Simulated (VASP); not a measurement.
# Vacuum and the quasiparticle gap of a sheet of MoSSe monolayer, part 4 of 5

How does the G0W0 gap of a single sheet of MoSSe monolayer depend on the vacuum between its repeats?

VASP 6.6.1, plane waves and PAW; the level of theory is named at each step.

So far, quasiparticle gap on the mesh (eV): step 5 (G0W0, box 11 Å, bands in the sums 200) 2.26. Also gap on the k-mesh (eV): step 4 (empty bands, box 11 Å) 1.56; step 6 (ground state with more vacuum, box 12.5 Å, height 12.5) 1.56.

## (8) G0W0, box 12.5 Å, bands in the sums 224, height 12.5

This step: G0W0 on PBE, no spin polarisation; plane waves and PAW (Mo_sv_GW, S_GW, Se_GW) (VASP 6.6.1).

G0W0 in the taller cell, at the same response cutoff, frequencies and mesh.

The input, INCAR:

```
SYSTEM = MoSeS
PREC = Accurate
ENCUT = 370
ISMEAR = 0
SIGMA = 0.01
LREAL = .FALSE.
GGA = PE
NBANDS = 224
LASPH = .TRUE.
ALGO = EVGW0
NELMGW = 1
ENCUTGW = 90
NOMEGA = 48
PRECFOCK = Fast
NBANDSGW = 24
LWAVE = .FALSE.
LCHARG = .FALSE.
```

The input, POSCAR:

```
MoSeS
1.0
    3.2525000000      0.0000000000      0.0000000000
   -1.6262500000      2.8167476258      0.0000000000
    0.0000000000      0.0000000000     12.5000000000
Mo S Se
1 1 1
Direct
    0.3333333333      0.6666666667      0.5047859992
    0.6666666667      0.3333333333      0.6269362920
    0.6666666667      0.3333333333      0.3682777087
```

The input, KPOINTS:

```
Automatic mesh
0
Gamma
9 9 1
0 0 0
```

Potentials, in the order of the species: Mo_sv_GW, S_GW and Se_GW (PBE family, release 64).

Started as:

```sh
mpirun -np 8 vasp_std
```

What it wrote:

```text
[banner, memory and clock lines left out]
running    8 mpi-ranks, on    1 nodes
[...]
[... a notice as in an earlier step ...]

 [... a notice as in an earlier step ...]

 LDA part: xc-table for (Slater+PW92), standard interpolation
 found WAVECAR, reading the header
 POSCAR, INCAR and KPOINTS ok, starting setup
[...]
reading WAVECAR
 the WAVECAR file was read successfully
 initial charge from wavefunction
 available memory per node:     27.48 GB, setting MAXMEM to     28137

 The Fermi energy was updated, please check that it is located mid-gap
 values below the HOMO (VB) or above the LUMO (CB) will cause erroneous energies
 E-fermi :   1.1176

 calculate exact exchange contribution
 the WAVEDER file was read successfully
 [... a notice as in an earlier step ...]

energies w=
    0.000    0.000    0.889    0.000    1.775    0.000    2.654    0.000
    3.524    0.000    4.381    0.000    5.225    0.000    6.053    0.000
    6.867    0.000    7.666    0.000    8.451    0.000    9.223    0.000
[...]
total number of BLAS operations       2900.88 Gflops
NQ=   8    0.3333    0.1111    0.0000,
|.........|.........|.........|.........|.........|.........|.........|.........
[... 15 lines left out ...]
|.........|.........|.........|.........|.........|.........|.........|.........
 performed      12668000 updates of chi_q(r,r)
 total number of BLAS operations       5022.00 Gflops
 resolving degeneracies of screened two electron integrals

 calculate QP shifts <psi_nk| G(iteration)W_0 |psi_nk>: iteration 1
 entering main loop
```

The job ended after 2.5 min (8 MPI ranks of Intel Xeon 6975P-C (Granite Rapids), shared host; peak memory 2.8 GiB).

OUTCAR, selected parts (step 8):

```text
 QP shifts <psi_nk| G(iteration)W_0 |psi_nk>: iteration 1
 for sc-GW calculations column KS-energies equals QP-energies in previous step
 and V_xc(KS)=  KS-energies - (<T + V_ion + V_H > + <T+V_H+V_ion>^1  + <V_x>^1)
 k-point   1 :       0.0000    0.0000    0.0000
  band No.  KS-energies  QP-energies   sigma(KS)   V_xc(KS)     V^pw_x(r,r')   Z            occupation Imag(sigma)
    ...
     10      -1.5370      -2.1619     -12.6520     -11.8255     -14.7876       0.7561       2.0000       0.3671
     11      -0.8513      -0.9503     -15.9509     -15.8190     -17.1442       0.7501       2.0000       0.2463
     12      -0.8513      -0.9503     -15.9509     -15.8190     -17.1442       0.7501       2.0000       0.2463
     13       0.3398       0.2363     -15.1804     -15.0418     -15.9698       0.7467       2.0000       0.1993
     14       3.1379       3.9069     -14.3614     -15.3875     -10.7567       0.7494       0.0000      -0.3247
     15       3.1379       3.9069     -14.3614     -15.3875     -10.7567       0.7494       0.0000      -0.3247
     16       3.4657       4.1605     -13.7703     -14.6915     -10.1718       0.7542       0.0000      -0.3737
     17       3.4657       4.1605     -13.7703     -14.6915     -10.1718       0.7542       0.0000      -0.3737
    ...

[... 1 part as in an earlier step ...]

[... 2 further parts left out ...]
[key lines of the parts left out:]
E-fermi :   1.1176
```

The gap is now 2.309 eV, +46 meV against the lowest cell. The band edges change places after GW: the least gap now runs from band 13 at (0.333, 0.333, 0) to band 14 at (0.333, 0.333, 0), while the states that bound the starting gap (band 13 at Γ, band 14 at (0.333, 0.333, 0)) lie 2.447 eV apart. Of the change against the lowest cell, -6 meV is already in the starting gap. The sheet keeps a typed, unrelaxed lattice constant, and the Coulomb interaction between its repeats isn't cut. Spin-orbit coupling is left out. VASP warns that the automatic setting of its frequency mesh failed and advises more k points, so the value is in doubt.

## (9) Ground state with more vacuum, box 14 Å, height 14

This step: PBE, no spin polarisation; plane waves and PAW (Mo_sv_GW, S_GW, Se_GW) (VASP 6.6.1).

The cell is made 14 Å high around the same sheet, and the chain is run again; the band count grows with the volume, so that the sums reach the same energy.

The input, INCAR:

```
SYSTEM = MoSeS
PREC = Accurate
ENCUT = 370
EDIFF = 1E-08
NELM = 100
ISMEAR = 0
SIGMA = 0.01
LREAL = .FALSE.
ALGO = Normal
GGA = PE
NBANDS = 19
LASPH = .TRUE.
LORBIT = 11
LWAVE = .TRUE.
LCHARG = .FALSE.
KPAR = 8
```

The input, POSCAR:

```
MoSeS
1.0
    3.2525000000      0.0000000000      0.0000000000
   -1.6262500000      2.8167476258      0.0000000000
    0.0000000000      0.0000000000     14.0000000000
Mo S Se
1 1 1
Direct
    0.3333333333      0.6666666667      0.5042732136
    0.6666666667      0.3333333333      0.6133359750
    0.6666666667      0.3333333333      0.3823908114
```

KPOINTS is that of step 8.

Started as:

```sh
mpirun -np 8 vasp_std
```

What it wrote:

```text
[... set-up lines as in an earlier step ...]
 entering main loop
       N       E                     dE             d eps       ncg     rms          rms(c)
DAV:   1     0.177583084645E+03    0.17758E+03   -0.11621E+04   560   0.895E+02
DAV:   2    -0.556736047526E+01   -0.18315E+03   -0.17858E+03   653   0.345E+02
DAV:   3    -0.242426940297E+02   -0.18675E+02   -0.18528E+02   704   0.102E+02
DAV:   4    -0.249789649605E+02   -0.73627E+00   -0.73334E+00   824   0.230E+01
[...]
DAV:  21    -0.216619870760E+02   -0.32908E-06   -0.39403E-08   466   0.550E-04    0.589E-05
DAV:  22    -0.216619871450E+02   -0.68962E-07   -0.43710E-09   454   0.263E-04    0.454E-05
DAV:  23    -0.216619871526E+02   -0.76161E-08   -0.11756E-09   409   0.166E-04
   1 F= -.21661987E+02 E0= -.21661987E+02  d E =-.745637E-96
 writing wavefunctions
```

Run time: 7.4 s. Hardware: 8 MPI ranks; peak memory 1.7 GiB; 55 s of CPU time.

From OUTCAR (step 9):

```text
  Total       -0.0809287     -0.0809287     -0.0584072      0.0000000      0.0000000      0.0000000
  in kB       -1.0109273     -1.0109273     -0.7295978      0.0000000      0.0000000      0.0000000
  external PRESSURE =      -0.9171508 kB  Pullay stress =       0.0000000 kB

 POSITION                                       TOTAL-FORCE (eV/Angst)
 -----------------------------------------------------------------------------------
     -0.00000      1.87783      7.05982         0.000000     -0.000000     -0.038065
      1.62625      0.93892      8.58670        -0.000000      0.000000      0.029880
      1.62625      0.93892      5.35347         0.000000     -0.000000      0.008185
 -----------------------------------------------------------------------------------
    total drift:                                0.000001     -0.000000      0.000294

  FREE ENERGIE OF THE ION-ELECTRON SYSTEM (eV)
  ---------------------------------------------------
  free  energy   TOTEN  =       -21.6619871526 eV

  energy  without entropy=      -21.6619871526  energy(sigma->0) =      -21.66198715

[... 1 part as in an earlier step ...]

[... 2 further parts left out ...]
[key lines of the parts left out:]
E-fermi :  -0.1544
```

## (10) Empty bands, box 14 Å, height 14

The empty bands are made again, for the run that follows.

The input, INCAR:

```
SYSTEM = MoSeS
PREC = Accurate
ENCUT = 370
ISMEAR = 0
SIGMA = 0.01
LREAL = .FALSE.
GGA = PE
NBANDS = 256
LASPH = .TRUE.
ALGO = Exact
NELM = 1
LWAVE = .TRUE.
LCHARG = .FALSE.
LOPTICS = .TRUE.
NEDOS = 1000
CSHIFT = 0.1
```

POSCAR is that of step 9.

KPOINTS is that of step 9.

Started as:

```sh
mpirun -np 8 vasp_std
```

What it wrote:

```text
[banner, memory and clock lines left out]
running    8 mpi-ranks, on    1 nodes
[...]
[... a notice as in an earlier step ...]

 LDA part: xc-table for (Slater+PW92), standard interpolation
 found WAVECAR, reading the header
  number of bands has changed, file:    19 present:   256
  trying to continue reading WAVECAR, but it might fail
 POSCAR, INCAR and KPOINTS ok, starting setup
[...]
reading WAVECAR
 random initialization beyond band           19
 the WAVECAR file was read successfully
 initial charge from wavefunction
 entering main loop
       N       E                     dE             d eps       ncg     rms          rms(c)
DIA:   1    -0.216619871539E+02   -0.21662E+02    0.00000E+00     0   0.000E+00
   1 F= -.21661987E+02 E0= -.21661987E+02  d E =-.190904E-16
 writing wavefunctions
 optical routines
 imaginary and real dielectric function
 recalculating local potential from charge density
 direction            1
 direction            2
 direction            3
```

Run time: 20 s. Hardware: 8 MPI ranks; peak memory 2.4 GiB.

From OUTCAR (step 10):

```text
  Total       -0.0808386     -0.0808386     -0.0582656      0.0000000      0.0000000      0.0000000
  in kB       -1.0098013     -1.0098013     -0.7278290      0.0000000      0.0000000      0.0000000
  external PRESSURE =      -0.9158105 kB  Pullay stress =       0.0000000 kB

 POSITION                                       TOTAL-FORCE (eV/Angst)
 -----------------------------------------------------------------------------------
     -0.00000      1.87783      7.05982        -0.000000      0.000000     -0.038075
      1.62625      0.93892      8.58670         0.000000     -0.000000      0.029883
      1.62625      0.93892      5.35347         0.000000      0.000000      0.008192
 -----------------------------------------------------------------------------------
    total drift:                                0.000001     -0.000000      0.000297

  FREE ENERGIE OF THE ION-ELECTRON SYSTEM (eV)
  ---------------------------------------------------
  free  energy   TOTEN  =       -21.6619871539 eV

  energy  without entropy=      -21.6619871539  energy(sigma->0) =      -21.66198715

[... 1 part as in an earlier step ...]

[... 2 further parts left out ...]
[key lines of the parts left out:]
E-fermi :  -0.2462
```

WAVECAR now holds 256 bands for 26 electrons.

## (11) G0W0, box 14 Å, bands in the sums 256, height 14

This step: G0W0 on PBE, no spin polarisation; plane waves and PAW (Mo_sv_GW, S_GW, Se_GW) (VASP 6.6.1).

The input, INCAR:

```
SYSTEM = MoSeS
PREC = Accurate
ENCUT = 370
ISMEAR = 0
SIGMA = 0.01
LREAL = .FALSE.
GGA = PE
NBANDS = 256
LASPH = .TRUE.
ALGO = EVGW0
NELMGW = 1
ENCUTGW = 90
NOMEGA = 48
PRECFOCK = Fast
NBANDSGW = 24
LWAVE = .FALSE.
LCHARG = .FALSE.
```

POSCAR is that of step 10.

KPOINTS is that of step 10.

Started as:

```sh
mpirun -np 8 vasp_std
```

What it wrote:

```text
[banner, memory and clock lines left out]
running    8 mpi-ranks, on    1 nodes
[...]
[... a notice as in an earlier step ...]

 [... a notice as in an earlier step ...]

 LDA part: xc-table for (Slater+PW92), standard interpolation
 found WAVECAR, reading the header
 POSCAR, INCAR and KPOINTS ok, starting setup
[...]
reading WAVECAR
 the WAVECAR file was read successfully
 initial charge from wavefunction
 available memory per node:     26.81 GB, setting MAXMEM to     27453

 The Fermi energy was updated, please check that it is located mid-gap
 values below the HOMO (VB) or above the LUMO (CB) will cause erroneous energies
 E-fermi :   0.4768

 calculate exact exchange contribution
 the WAVEDER file was read successfully
 [... a notice as in an earlier step ...]

energies w=
    0.000    0.000    0.888    0.000    1.773    0.000    2.651    0.000
    3.519    0.000    4.376    0.000    5.218    0.000    6.046    0.000
    6.859    0.000    7.657    0.000    8.441    0.000    9.213    0.000
[...]
total number of BLAS operations       4196.52 Gflops
NQ=   8    0.3333    0.1111    0.0000,
|.........|.........|.........|.........|.........|.........|.........|.........
[... 7 lines left out ...]
|.........|.........|.........|.........|.........|.........|.........|.........
 performed      12228000 updates of chi_q(r,r)
 total number of BLAS operations       6101.00 Gflops
NQ=  11    0.3333    0.2222    0.0000,
|.........|.........|.........|.........|.........|.........|.........|.........
 performed      13735000 updates of chi_q(r,r)
 total number of BLAS operations       6824.71 Gflops
NQ=  12    0.3333    0.3333    0.0000,
|.........|.........|.........|.........|.........|.........|.........|.........
 performed      14529000 updates of chi_q(r,r)
 total number of BLAS operations       7228.28 Gflops
 resolving degeneracies of screened two electron integrals

 calculate QP shifts <psi_nk| G(iteration)W_0 |psi_nk>: iteration 1
 entering main loop
```

Wall time 2.9 min (8 MPI ranks); peak memory 3.1 GiB.

OUTCAR, selected parts (step 11):

```text
 QP shifts <psi_nk| G(iteration)W_0 |psi_nk>: iteration 1
 for sc-GW calculations column KS-energies equals QP-energies in previous step
 and V_xc(KS)=  KS-energies - (<T + V_ion + V_H > + <T+V_H+V_ion>^1  + <V_x>^1)
 k-point   1 :       0.0000    0.0000    0.0000
  band No.  KS-energies  QP-energies   sigma(KS)   V_xc(KS)     V^pw_x(r,r')   Z            occupation Imag(sigma)
    ...
     10      -2.1806      -2.8295     -12.6823     -11.8232     -14.7757       0.7553       2.0000       0.3676
     11      -1.4934      -1.6223     -15.9907     -15.8186     -17.1474       0.7490       2.0000       0.2476
     12      -1.4934      -1.6223     -15.9907     -15.8186     -17.1474       0.7490       2.0000       0.2476
     13      -0.2999      -0.4315     -15.2265     -15.0501     -15.9827       0.7457       2.0000       0.2003
     14       2.4967       3.2748     -14.3462     -15.3852     -10.7491       0.7489       0.0000      -0.3286
     15       2.4967       3.2748     -14.3462     -15.3852     -10.7491       0.7489       0.0000      -0.3286
     16       2.8231       3.5279     -13.7587     -14.6940     -10.1755       0.7534       0.0000      -0.3768
     17       2.8231       3.5279     -13.7587     -14.6940     -10.1755       0.7534       0.0000      -0.3768
    ...

[... 1 part as in an earlier step ...]

[... 2 further parts left out ...]
[key lines of the parts left out:]
E-fermi :   0.4768
```

The gap is now 2.348 eV, +85 meV against the lowest cell. The band edges change places after GW: the least gap now runs from band 13 at (0.333, 0.333, 0) to band 14 at (0.333, 0.333, 0), while the states that bound the starting gap (band 13 at Γ, band 14 at (0.333, 0.333, 0)) lie 2.481 eV apart. Of the change against the lowest cell, -8 meV is already in the starting gap. The sheet keeps a typed, unrelaxed lattice constant, and the Coulomb interaction between its repeats isn't cut. Spin-orbit coupling is left out. VASP warns that the automatic setting of its frequency mesh failed and advises more k points, so the value is in doubt.

## (12) Ground state with more vacuum, box 18 Å, height 18

This step: PBE, no spin polarisation; plane waves and PAW (Mo_sv_GW, S_GW, Se_GW) (VASP 6.6.1).

The cell is made 18 Å high around the same sheet, and the chain is run again; the band count grows with the volume, so that the sums reach the same energy.

The input, INCAR:

```
SYSTEM = MoSeS
PREC = Accurate
ENCUT = 370
EDIFF = 1E-08
NELM = 100
ISMEAR = 0
SIGMA = 0.01
LREAL = .FALSE.
ALGO = Normal
GGA = PE
NBANDS = 19
LASPH = .TRUE.
LORBIT = 11
LWAVE = .TRUE.
LCHARG = .FALSE.
KPAR = 8
```

The input, POSCAR:

```
MoSeS
1.0
    3.2525000000      0.0000000000      0.0000000000
   -1.6262500000      2.8167476258      0.0000000000
    0.0000000000      0.0000000000     18.0000000000
Mo S Se
1 1 1
Direct
    0.3333333333      0.6666666667      0.5033236106
    0.6666666667      0.3333333333      0.5881502028
    0.6666666667      0.3333333333      0.4085261866
```

KPOINTS is that of step 11.

Started as:

```sh
mpirun -np 8 vasp_std
```

What it wrote:

```text
[... set-up lines as in an earlier step ...]
 entering main loop
       N       E                     dE             d eps       ncg     rms          rms(c)
DAV:   1     0.174337302365E+03    0.17434E+03   -0.11241E+04   568   0.861E+02
DAV:   2    -0.385926304254E+01   -0.17820E+03   -0.17357E+03   672   0.314E+02
DAV:   3    -0.242779555106E+02   -0.20419E+02   -0.20309E+02   712   0.101E+02
DAV:   4    -0.249759608189E+02   -0.69801E+00   -0.69416E+00   808   0.205E+01
[...]
DAV:  24    -0.216617812757E+02   -0.45408E-07   -0.14637E-09   439   0.142E-04    0.918E-06
DAV:  25    -0.216617812966E+02   -0.20901E-07   -0.74395E-10   406   0.103E-04    0.799E-06
DAV:  26    -0.216617813003E+02   -0.36957E-08   -0.84884E-11   338   0.670E-05
   1 F= -.21661781E+02 E0= -.21661781E+02  d E =-.123053E-90
 writing wavefunctions
```

Elapsed: 9.6 s, on 8 MPI ranks; peak memory 2 GiB; 72 s of CPU time.

From OUTCAR (step 12):

```text
  Total       -0.0826087     -0.0826087     -0.0585212      0.0000000      0.0000000     -0.0000000
  in kB       -0.8025989     -0.8025989     -0.5685730      0.0000000      0.0000000     -0.0000000
  external PRESSURE =      -0.7245903 kB  Pullay stress =       0.0000000 kB

 POSITION                                       TOTAL-FORCE (eV/Angst)
 -----------------------------------------------------------------------------------
     -0.00000      1.87783      9.05982        -0.000000     -0.000000     -0.040151
      1.62625      0.93892     10.58670        -0.000000      0.000000      0.030668
      1.62625      0.93892      7.35347         0.000000      0.000000      0.009483
 -----------------------------------------------------------------------------------
    total drift:                                0.000001     -0.000000     -0.000109

  FREE ENERGIE OF THE ION-ELECTRON SYSTEM (eV)
  ---------------------------------------------------
  free  energy   TOTEN  =       -21.6617813003 eV

  energy  without entropy=      -21.6617813003  energy(sigma->0) =      -21.66178130

[... 1 part as in an earlier step ...]

[... 2 further parts left out ...]
[key lines of the parts left out:]
E-fermi :  -1.3448
```

## Rerun on a finer frequency grid

The log of the run of step 11 holds a warning that should have been acted on:

```text
 -----------------------------------------------------------------------------
|                                                                             |
|           W    W    AA    RRRRR   N    N  II  N    N   GGGG   !!!           |
|           W    W   A  A   R    R  NN   N  II  NN   N  G    G  !!!           |
|           W    W  A    A  R    R  N N  N  II  N N  N  G       !!!           |
|           W WW W  AAAAAA  RRRRR   N  N N  II  N  N N  G  GGG   !            |
|           WW  WW  A    A  R   R   N   NN  II  N   NN  G    G                |
|           W    W  A    A  R    R  N    N  II  N    N   GGGG   !!!           |
|                                                                             |
|     Automatic setting of frequency mesh for GW failed. Frequency mesh       |
|     properly not suitable for determining QP energies. Consider             |
|     increasing number of kpoints.                                           |
|                                                                             |
 -----------------------------------------------------------------------------
```

NOMEGA = 48 has to cover frequencies up to 171 eV, and near 10 eV its points are 0.75 eV apart. Its first step, 0.89 eV, is too large beside a starting gap of 1.55 eV. The warning suggests more k points, but the grid itself can be refined on the same mesh. A coarse grid also brings a wide broadening, because the default CSHIFT goes as OMEGAMAX/NOMEGA, and that shifts the quasiparticle levels.

The rerun takes more frequencies, sets the end of the grid's dense part (OMEGAMAX), and fixes CSHIFT so that grid and broadening can be tested one at a time. After a fresh ground state and empty bands, the GW step runs with these changes:

```diff
-NOMEGA = 48
+NOMEGA = 384
+MAXMEM = 1400
+OMEGAMAX = 30
+CSHIFT = 0.2
```

MAXMEM only caps each rank's memory. All runs of the test:

| run | NOMEGA | OMEGAMAX (eV) | CSHIFT (eV) | spacing near 10 eV (eV) | grid warning | gap (eV) | wall time |
| --- | --- | --- | --- | --- | --- | --- | --- |
| first run | 48 | default | default | 0.75 | yes | 2.348 | 2.9 min |
| the same again | 48 | default | default | 0.75 | yes | 2.348 | 5.1 min |
| test | 192 | 30 | 0.4 | 0.29 | no | 2.194 | 5.5 min |
| test | 192 | 30 | 0.2 | 0.29 | no | 2.185 | 5.9 min |
| rerun | 384 | 30 | 0.2 | 0.15 | no | 2.185 | 6.2 min |

Doubling the grid from 192 to 384 points moves the gap by 1 meV, and the warning is gone. Halving the broadening from 0.4 to 0.2 eV moves it by 9 meV. That leaves about 0.02 eV of doubt from the frequency integration. Differences are taken before rounding. The first run was on 8 MPI ranks of Intel Xeon 6975P-C (Granite Rapids), shared host. The new runs used another build of VASP 6.6.1, on 8 MPI ranks of AMD EPYC (Zen 3) in a virtual machine, shared host.

Each of these GW runs was repeated in this way:

| run | first gap (eV) | rerun (eV) | change (eV) | NOMEGA | last doubling (eV) | wall time, on various hosts |
| --- | --- | --- | --- | --- | --- | --- |
| G0W0 on PBE, 200 bands, third cell vector 11.000 Å | 2.264 | 2.129 | -0.135 | 48 → 384 | -0.002 | 2 min (8 ranks) → 2.9 min (8 ranks) |
| G0W0 on PBE, 224 bands, third cell vector 12.500 Å (step 8) | 2.309 | 2.159 | -0.151 | 48 → 384 | -0.002 | 2.5 min (8 ranks) → 4.2 min (8 ranks) |
| G0W0 on PBE, 256 bands, third cell vector 14.000 Å (step 11) | 2.348 | 2.185 | -0.163 | 48 → 384 | +0.001 | 2.9 min (8 ranks) → 6.2 min (8 ranks) |

The coarse grids put every gap too high, by 0.13 to 0.16 eV. The reruns' values replace them. Differences between these gaps change by up to 0.029 eV. Any other number above that rests on the quasiparticle levels is still that of the coarse grid. The reruns keep the bands, response cutoff and k mesh of the first, so they say nothing about convergence in those.

[end of part 4 of 5]

[Lines on the potential files, build, host, timing and source positions are cut from VASP's logs without a mark.]

[Logs are printed without paths, hosts, clocks, repeated set-up lines and the standing remarks that a program may print on its own settings, such as how far it seeks lower states.]

[Hosts, paths, dates, database ids (printed as entryN), source tags and the programs' standing remarks are cut or masked in the printed files.]

[Pressures printed for these runs are not shown converged in the cutoff: they can be off by several GPa and have the wrong sign.]

[In band tables of VASP the shares of atoms and orbitals are scaled to a sum of 1 inside the atoms' spheres.]
